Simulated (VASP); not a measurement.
# Al6N (P-6m2) in VASP: relaxation of cell and atoms with PBE

Aim: the relaxation of cell and atoms of Al6N with PBE.

All numbers are computed with VASP 6.6.1; they aren't measurements. Logs are shortened: lines on timing, memory, paths and dates and some standing lists are left out, and cuts for length are marked.

## (1) The cell of the first run

It takes space group P-6m2 (No. 187, hexagonal). The conventional cell has a = 4.948 Å, b = 4.948 Å, c = 5.088 Å, α = 90.00°, β = 90.00°, γ = 120.00°. Al (site symmetry m) has 3 Al at 1.79 to 2.48 Å within 2.5 Å. Within 3.7 Å of N (site symmetry -6m2) lie 12 Al at 2.83 Å.

The cell was generated, and may not be a known phase.

## (2) Relaxation of cell and atoms, PBE

Input file INCAR:

```
PREC = Accurate
ENCUT = 600
EDIFF = 1E-7
ISMEAR = 0
SIGMA = 0.2
LREAL = F
LASPH = T
NELM = 120
ALGO = Normal
ISIF = 3
LWAVE = F
LCHARG = F
GGA = PE
IBRION = 2
NSW = 36
EDIFFG = -0.08
GGA_COMPAT = F
NELMIN = 4
```

Input file KPOINTS:

```
regular mesh
0
Gamma
  4 4 3
```

Input file POSCAR:

```
Al6N
1.0
    4.9477073800      0.0000000000      0.0000000000
   -2.4738536900      4.2848402800      0.0000000000
    0.0000000000      0.0000000000      5.0883616800
Al N
6 1
Direct
    0.4538470900      0.5461529100      0.7565731700
    0.4538470900      0.9076941900      0.7565731700
    0.0923058100      0.5461529100      0.7565731700
    0.4538470900      0.5461529100      0.2434268300
    0.4538470900      0.9076941900      0.2434268300
    0.0923058100      0.5461529100      0.2434268300
    0.0000000000      0.0000000000      0.5000000000
```

Potentials or basis: VASP PAW PBE potentials, release 64 (Al, N).

Started as:

```sh
cat potpaw_PBE.64/Al/POTCAR potpaw_PBE.64/N/POTCAR > POTCAR
mpirun -np 1 vasp_std > vasp.out
```

OUTCAR:

```text
PREC = Accurate
   ENCUT = 600
   EDIFF = 1E-7
   ISMEAR = 0
   LREAL = F
   LASPH = T
   NELM = 120
   ISIF = 3
   GGA = PE
   IBRION = 2
   NSW = 36
   EDIFFG = -0.08
   NELMIN = 4

 ion  position               nearest neighbor table
   1  0.454  0.546  0.757-   2 1.79   3 1.79   4 2.48   4 2.61   5 3.06   6 3.06   2 3.16   3 3.16
                             5 3.17   6 3.17
   2  0.454  0.908  0.757-   1 1.79   3 1.79   5 2.48   5 2.61   6 3.06   4 3.06   3 3.16   1 3.16
                             4 3.17   6 3.17
   3  0.092  0.546  0.757-   2 1.79   1 1.79   6 2.48   6 2.61   5 3.06   4 3.06   2 3.16   1 3.16
                             5 3.17   4 3.17
   4  0.454  0.546  0.243-   5 1.79   6 1.79   1 2.48   1 2.61   2 3.06   3 3.06   5 3.16   6 3.16
                             2 3.17   3 3.17
   5  0.454  0.908  0.243-   4 1.79   6 1.79   2 2.48   2 2.61   1 3.06   3 3.06   6 3.16   4 3.16
                             3 3.17   1 3.17
   6  0.092  0.546  0.243-   5 1.79   4 1.79   3 2.48   3 2.61   2 3.06   1 3.06   5 3.16   4 3.16
                             2 3.17   1 3.17
   7  0.000  0.000  0.500-

  LATTYP: Found a hexagonal cell.
 ALAT       =     4.9477073800
 C/A-ratio  =     1.0284281768

  Lattice vectors:

 A1 = (   4.9477073800,   0.0000000000,   0.0000000000)
 A2 = (  -2.4738536900,   4.2848402800,   0.0000000000)
 A3 = (   0.0000000000,   0.0000000000,   5.0883616800)

Analysis of symmetry for initial positions (statically):
=====================================================================
 Subroutine PRICEL returns:
 Original cell was already a primitive cell.

 Routine SETGRP: Setting up the symmetry group for a
 hexagonal supercell.

 Subroutine GETGRP returns: Found 12 space group operations
 (whereof 12 operations were pure point group operations)
 out of a pool of 24 trial point group operations.

The static configuration has the point symmetry D_3h.

Analysis of symmetry for dynamics (positions and initial velocities):
=====================================================================
 Subroutine PRICEL returns:
 Original cell was already a primitive cell.

 Routine SETGRP: Setting up the symmetry group for a
 hexagonal supercell.

 Subroutine GETGRP returns: Found 12 space group operations
 (whereof 12 operations were pure point group operations)
 out of a pool of 24 trial point group operations.

The dynamic configuration has the point symmetry D_3h.

 Subroutine INISYM returns: Found 12 space group operations
 (whereof 12 operations are pure point group operations),
 and found     1 'primitive' translations

----------------------------------------------------------------------------------------

                                     Primitive cell

  volume of cell :     107.8740

  direct lattice vectors                    reciprocal lattice vectors
     4.947707380  0.000000000  0.000000000     0.202113812  0.116690464  0.000000000
    -2.473853690  4.284840280  0.000000000     0.000000000  0.233380928  0.000000000
     0.000000000  0.000000000  5.088361680     0.000000000  0.000000000  0.196526910

  length of vectors
     4.947707380  4.947707379  5.088361680     0.233380928  0.233380928  0.196526910

  position of ions in fractional coordinates (direct lattice)
     0.453847090  0.546152910  0.756573170
     0.453847090  0.907694190  0.756573170
     0.092305810  0.546152910  0.756573170
     0.453847090  0.546152910  0.243426830
     0.453847090  0.907694190  0.243426830
     0.092305810  0.546152910  0.243426830
     0.000000000  0.000000000  0.500000000

  ion indices of the primitive-cell ions
   primitive index   ion index
                 1           1
                 2           2
                 3           3
                 4           4
                 5           5
                 6           6
                 7           7

----------------------------------------------------------------------------------------

 KPOINTS: regular mesh

Automatic generation of k-mesh.
 Grid dimensions read from file:
 generate k-points for:    4    4    3

 Generating k-lattice:

  Cartesian coordinates                     Fractional coordinates (reciprocal lattice)
     0.050528453  0.029172616  0.000000000     0.250000000  0.000000000  0.000000000
     0.000000000  0.058345232  0.000000000     0.000000000  0.250000000  0.000000000
     0.000000000  0.000000000  0.065508970     0.000000000  0.000000000  0.333333333

  Length of vectors
     0.058345232  0.058345232  0.065508970

  Shift w.r.t. Gamma in fractional coordinates (k-lattice)
     0.000000000  0.000000000  0.000000000

 Subroutine IBZKPT returns following result:
 ===========================================

 Found      8 irreducible k-points:

 Following reciprocal coordinates:
            Coordinates               Weight
  0.000000  0.000000  0.000000      1.000000
  0.250000  0.000000  0.000000      6.000000
  0.500000  0.000000  0.000000      3.000000
  0.250000  0.250000  0.000000      6.000000
  0.000000  0.000000  0.333333      2.000000
  0.250000  0.000000  0.333333     12.000000
  0.500000  0.000000  0.333333      6.000000
  0.250000  0.250000  0.333333     12.000000
   k-points           NKPTS =      8   k-points in BZ     NKDIM =      8   number of bands    NBANDS=     15
   number of dos      NEDOS =    301   number of ions     NIONS =      7
   total plane-waves  NPLWV =  67200
   dimension x,y,z NGX =    40 NGY =   40 NGZ =   42
   dimension x,y,z NGXF=    80 NGYF=   80 NGZF=   84
   ions per type =               6   1
   NGX,Y,Z   is equivalent  to a cutoff of  13.44, 13.44, 13.72 a.u.
   NGXF,Y,Z  is equivalent  to a cutoff of  26.88, 26.88, 27.44 a.u.
 SYSTEM =  unknown system
   PREC   = accura    normal or accurate (medium, high low for compatibility)
   ISTART =      0    job   : 0-new  1-cont  2-samecut
   ICHARG =      2    charge: 1-file 2-atom 10-const
   ISPIN  =      1    spin polarized calculation?
   LNONCOLLINEAR =      F non collinear calculations
   LSORBIT =      F    spin-orbit coupling
   LASPH  =      T    aspherical Exc in radial PAW
   ENCUT  =  600.0 eV  44.10 Ry    6.64 a.u.   9.88  9.88 10.16*2*pi/ulx,y,z
   NELM   =    120;   NELMIN=  4; NELMDL= -5     # of ELM steps
   EDIFF  = 0.1E-06   stopping-criterion for ELM
   LREAL  =      F    real-space projection
   EDIFFG = -.8E-01   stopping-criterion for IOM
   NSW    =     36    number of steps for IOM
   IBRION =      2    ionic relax: 0-MD 1-quasi-New 2-CG
   NFREE  =      1    steps in history (QN), initial steepest desc. (CG)
   ISIF   =      3    stress and relaxation
   ISYM   =      2    0-nonsym 1-usesym 2-fastsym
   POTIM  = 0.5000    time-step for ionic-motion
   TEBEG  =    0.0;   TEEND  =   0.0 temperature during run
   PSTRESS=    0.0 pullay stress
   NELECT =      23.0000    total number of electrons
   NUPDOWN=      -1.0000    fix difference up-down
   EMIN   =  10.00;   EMAX   =-10.00  energy-range for DOS
   EFERMI =   0.00;   METHOD = LEGACY
   ISMEAR =     0;   SIGMA  =   0.20  broadening in eV -4-tet -1-fermi 0-gaus
   EFERMI_NEDOS =   21; number of points for ismear=-14 and -15
   IALGO  =     38    algorithm
   IMIX   =      4    mixing-type and parameters
     AMIX     =   0.40;   BMIX     =  1.00
     AMIX_MAG =   1.60;   BMIX_MAG =  1.00
  volume/ion in A,a.u.               =      15.41       104.00
  Fermi-wavevector in a.u.,A,eV,Ry     =   0.978014  1.848179 13.014137  0.956512
  Thomas-Fermi vector in A             =   2.108757
   LORBIT       =      0    0 simple, 1 ext, 2 COOP (PROOUT), +10 PAW based schemes
   GGA     = PE    functional components
   LHFCALC =     F    Hartree Fock is set to
   AEXX    =    0.0000 exact exchange contribution
   IVDW    =     0    specifies the selected vdW correction
   LEPSILON=     F    determine dielectric tensor
   LRPA    =     F    only Hartree local field effects (RPA)
 conjugate gradient relaxation of ions
 non-spin polarized calculation
 Gauss-broadening in eV      SIGMA  =   0.20
  energy-cutoff  :      600.00
  volume of cell :      107.87
 maximum number of plane-waves:      3628
 NGX is ok and might be reduce to    40

--------------------------------------- Ionic step        1  -------------------------------------------

 number of electron      23.0000000 magnetization

 Free energy of the ion-electron system (eV)
  ---------------------------------------------------
  ext. energy  EPLUGINS =         0.00000000
  ---------------------------------------------------
  free energy    TOTEN  =        -0.14723448 eV

  energy without entropy =       -0.10802325  energy(sigma->0) =       -0.12762887

------------------------ aborting loop because EDIFF is reached ----------------------------------------

  FORCE on cell =-STRESS in cart. coord.  units (eV):
  Direction    XX          YY          ZZ          XY          YZ          ZX
  --------------------------------------------------------------------------------------
  -------------------------------------------------------------------------------------
  Total       73.1398033     73.1398033      6.6960519      0.0000000      0.0000000      0.0000000
  in kB     1086.2949305   1086.2949297     99.4518299      0.0000000      0.0000000      0.0000000
  external PRESSURE =     757.3472300 kB  Pullay stress =       0.0000000 kB
[... 69 lines left out ...]
--------------------------------------- Ionic step        3  -------------------------------------------

 number of electron      23.0000001 magnetization

 E-fermi :   3.5299     XC(G=0):  -8.5545

 val. band max:        3.5143793023   @ k =   0.2500   0.2500   0.3333
 cond. band min:       3.5299457667   @ k =   0.2500   0.2500   0.0000
 fundamental gap:      0.0155664644
 Fermi energy:         3.5299144330

 k-point     1 :       0.0000    0.0000    0.0000
  band No.  band energies     occupation
      1      -8.3949      2.00000
      2      -6.2742      2.00000
      3      -1.6662      2.00000
      4      -0.9112      2.00000
      5      -0.9112      2.00000
      6      -0.8063      2.00000
      7       0.4883      2.00000
      8       1.4616      2.00000
      9       1.4616      2.00000
     10       2.8827      2.00000
     11       3.8169      0.04241
     12       3.8169      0.04241
     13       4.5633      0.00000
     14       4.5633      0.00000
[... 159 lines left out ...]
  FREE ENERGIE OF THE ION-ELECTRON SYSTEM (eV)
  ---------------------------------------------------
  free  energy   TOTEN  =       -16.8215366363 eV

  energy  without entropy=      -16.7153865947  energy(sigma->0) =      -16.76846162

[... ionic steps 4 to 8 ...]

--------------------------------------- Ionic step        9  -------------------------------------------

 number of electron      23.0000000 magnetization

------------------------ aborting loop because EDIFF is reached ----------------------------------------
[... 77 lines left out ...]
--------------------------------------- Ionic step       11  -------------------------------------------

 number of electron      23.0000000 magnetization

 Free energy of the ion-electron system (eV)
  ---------------------------------------------------
  ext. energy  EPLUGINS =         0.00000000
  ---------------------------------------------------
  free energy    TOTEN  =       -24.83617177 eV

  energy without entropy =      -24.79300520  energy(sigma->0) =      -24.81458848

 E-fermi :   5.4728     XC(G=0):  -9.4663

 val. band max:        5.3108727360   @ k =   0.2500   0.2500   0.3333
 cond. band min:       5.5803188725   @ k =   0.2500   0.2500   0.3333
 fundamental gap:      0.2694461365
 Fermi energy:         5.4728284362

 k-point     1 :       0.0000    0.0000    0.0000
  band No.  band energies     occupation
      1      -7.2790      2.00000
      2      -3.5804      2.00000
      3      -0.0239      2.00000
      4       1.1629      2.00000
      5       1.5026      2.00000
      6       2.1504      2.00000
      7       2.1504      2.00000
      8       2.2379      2.00000
      9       2.2379      2.00000
     10       4.5710      2.00000
     11       4.8241      2.00000
     12       6.3993      0.00000
     13       6.3993      0.00000
     14       6.4299      0.00000
[... 159 lines left out ...]
  FREE ENERGIE OF THE ION-ELECTRON SYSTEM (eV)
  ---------------------------------------------------
  free  energy   TOTEN  =       -24.8361717662 eV

  energy  without entropy=      -24.7930052025  energy(sigma->0) =      -24.81458848

 reached required accuracy - stopping structural energy minimisation
```

Run time: 3.9 min. Hardware: 1 thread of Intel Xeon (Emerald Rapids), shared host; peak memory 0.25 GiB.

What came out:

- Free energy: -24.8362 eV
- Relaxed volume: 18.48 Å³/atom
- Relaxed cell: a = 5.264 Å, b = 5.264 Å, c = 5.392 Å, α = 90.00°, β = 90.00°, γ = 120.00°
- Space group after relaxing (to 0.1 Å): P6/mmm (No. 191)
- Pressure after relaxing: -0.1 GPa
- Largest force after relaxing: 0.044 eV/Å

Forces on the atoms (eV/Å):
```
Al  -0.002  0.001 -0.044
Al   0.000 -0.002 -0.044
Al   0.002  0.001 -0.044
Al  -0.002  0.001  0.044
Al   0.000 -0.002  0.044
Al   0.002  0.001  0.044
N    0.000  0.000  0.000
```

Stress tensor (GPa, compression positive):
```
-0.27  0.00  0.00
 0.00 -0.27  0.00
 0.00  0.00  0.26
```

Final structure:
```yaml
crystal:
  lattice:
    - [5.26394, 0.00000, 0.00000]
    - [-2.63197, 4.55870, 0.00000]
    - [0.00000, 0.00000, 5.39185]
  atoms:
    - { symbol: Al, position: [0.50001, 0.49999, 0.75084] }
    - { symbol: Al, position: [0.50001, 0.00002, 0.75084] }
    - { symbol: Al, position: [0.99998, 0.49999, 0.75084] }
    - { symbol: Al, position: [0.50001, 0.49999, 0.24916] }
    - { symbol: Al, position: [0.50001, 0.00002, 0.24916] }
    - { symbol: Al, position: [0.99998, 0.49999, 0.24916] }
    - { symbol: N, position: [0.00000, 0.00000, 0.50000] }
```

Caveat: the k points lie up to 0.39 Å⁻¹ apart in the final cell; the volume moved by over 15 % at a fixed basis, so the end points are rough; the highest band isn't always empty, so the run may have too few bands; the relaxation stopped at a loose force limit of 0.08 eV/Å, so its end isn't a converged minimum.

A second look at the settings:

There is a warning in the output of the VASP run above:

```
Your highest band is occupied at some k-points! Unless you are
performing a calculation for an insulator or semiconductor, without
unoccupied bands, you have included TOO FEW BANDS!! Please increase
the parameter NBANDS in file INCAR to ensure that the highest band
is unoccupied at all k-points. It is always recommended to include
a few unoccupied bands to accelerate the convergence of
molecular-dynamics runs (even for insulators or semiconductors),
since the presence of unoccupied bands improves wavefunction
prediction and helps to suppress 'band-crossings'.
```

With 15 bands the highest one wasn't always empty. A run without an empty band can't tell whether further states should be occupied, and if they should, its results are off.

So the calculation was run again with this line in the INCAR, all else as before:

```
NBANDS = 21
```

The warning no longer appears.

|  | first run | second run |
| --- | --- | --- |
| energy per atom, σ → 0 (eV) | -3.5449 | -3.5449 |
| relaxed volume per atom (Å³) | 18.48 | 18.48 |
| relaxed length of the first cell vector (Å) | 5.264 | 5.264 |
| relaxed length of the third cell vector (Å) | 5.392 | 5.392 |

Here the values hardly move, which could only be known by checking.

Both runs used VASP 6.6.1, the later one in a build with local bug fixes. The second took 183 s on one core of an Intel Xeon 6975P-C, on a shared host.
